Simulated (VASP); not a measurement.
Here is a VASP 6.6.1 calculation.

File INCAR:

```
ALGO = Normal
EDIFF = 1E-6
EDIFFG = -0.01
ENCUT = 600
GGA = PE
IBRION = 2
ISIF = 3
ISMEAR = 0
LASPH = T
LCHARG = F
LREAL = F
LWAVE = F
NELM = 100
NSW = 100
PREC = Accurate
SIGMA = 0.1
```

KPOINTS

```
k-points
0
Gamma
  15 15 4
```

File POSCAR:

```
Si
1.0
    2.9287493165      0.0000000000      0.0000000000
   -1.4643746583      2.5363713094      0.0000000000
    0.0000000000      0.0000000000     11.9124086233
Si
6
Direct
    0.6666666667      0.3333333333      0.9182936634
    0.0000000000      0.0000000000      0.2500000000
    0.6666666667      0.3333333333      0.5817063366
    0.3333333333      0.6666666667      0.4182936634
    0.0000000000      0.0000000000      0.7500000000
    0.3333333333      0.6666666667      0.0817063366
```

Potentials or basis: VASP PAW PBE potentials, release 64 (Si).

Run with:

```console
$ cat potpaw_PBE.64/Si/POTCAR > POTCAR
$ mpirun -np 1 vasp_std > vasp.out
```

Task: Estimate the relaxed volume.

Result: 14.59 Å³/atom.

Task: Estimate the space group after relaxing (to 0.05 Å).

Result: P6_3/mmc (No. 194).

Task: Predict the relaxed cell.

Result: a = 2.853 Å, b = 2.853 Å, c = 12.422 Å, α = 90.00°, β = 90.00°, γ = 120.00°.

Step by step:
| step | energy change (eV) | largest force (eV/Å) | pressure (GPa) | volume (Å³) |
| --- | --- | --- | --- | --- |
| 1 | 0.0000 | 0.0918 | 0.48 | 88.49 |
| 2 | -0.0090 | 0.0427 | -0.25 | 89.06 |
| 3 | -0.0116 | 0.0176 | -0.63 | 89.35 |
| 4 | -0.0163 | 0.0318 | -1.37 | 89.93 |
| 5 | -0.0141 | 0.1191 | -2.77 | 91.09 |
| 6 | -0.0177 | 0.0701 | -1.97 | 90.40 |
| 7 | -0.0202 | 0.0818 | -2.04 | 90.40 |
| 8 | -0.0274 | 0.1116 | -2.24 | 90.40 |
| 9 | -0.0336 | 0.1354 | -2.50 | 90.39 |
| 10 | -0.0424 | 0.1359 | -2.05 | 89.80 |
| 11 | -0.0567 | 0.1358 | -0.58 | 88.06 |
| 12 | -0.0573 | 0.1345 | -0.19 | 87.61 |
| 13 | -0.0589 | 0.1203 | -0.12 | 87.56 |
| 14 | -0.0621 | 0.0752 | 0.07 | 87.42 |
| 15 | -0.0607 | 0.0197 | 0.51 | 87.13 |
| 16 | -0.0628 | 0.0441 | 0.22 | 87.32 |
| 17 | -0.0634 | 0.0261 | 0.06 | 87.47 |
| 18 | -0.0636 | 0.0018 | -0.18 | 87.71 |
| 19 | -0.0636 | 0.0059 | -0.12 | 87.64 |
| 20 | -0.0637 | 0.0007 | -0.04 | 87.55 |

Time and hardware: the PBE cell relaxation behind this (6 atoms in its input) took 14 min on one MPI rank of Intel Xeon Platinum 8259CL (Skylake/Cascade Lake). The host was shared, so the time is rough.

A second look at the settings:

The output of the VASP run above holds a warning:

```
Your highest band is occupied at some k-points! Unless you are
performing a calculation for an insulator or semiconductor, without
unoccupied bands, you have included TOO FEW BANDS!! Please increase
the parameter NBANDS in file INCAR to ensure that the highest band
is unoccupied at all k-points. It is always recommended to include
a few unoccupied bands to accelerate the convergence of
molecular-dynamics runs (even for insulators or semiconductors),
since the presence of unoccupied bands improves wavefunction
prediction and helps to suppress 'band-crossings'.
```

With 16 bands the highest one wasn't always empty. A run without an empty band can't tell whether further states should be occupied, and if they should, its results are off.

So the calculation was run again with this line in the INCAR, and nothing else changed:

```
NBANDS = 23
```

The warning no longer appears.

|  | first run | second run |
| --- | --- | --- |
| relaxed volume per atom (Å³) | 14.59 | 14.57 |
| relaxed length of the first cell vector (Å) | 2.853 | 2.849 |
| relaxed length of the third cell vector (Å) | 12.422 | 12.438 |

Here the values hardly move, which could only be known by checking.

Both runs used VASP 6.6.1, the later one in a build with local bug fixes. The second took 12 min on one core of an Intel Xeon 6975P-C, on a shared host.
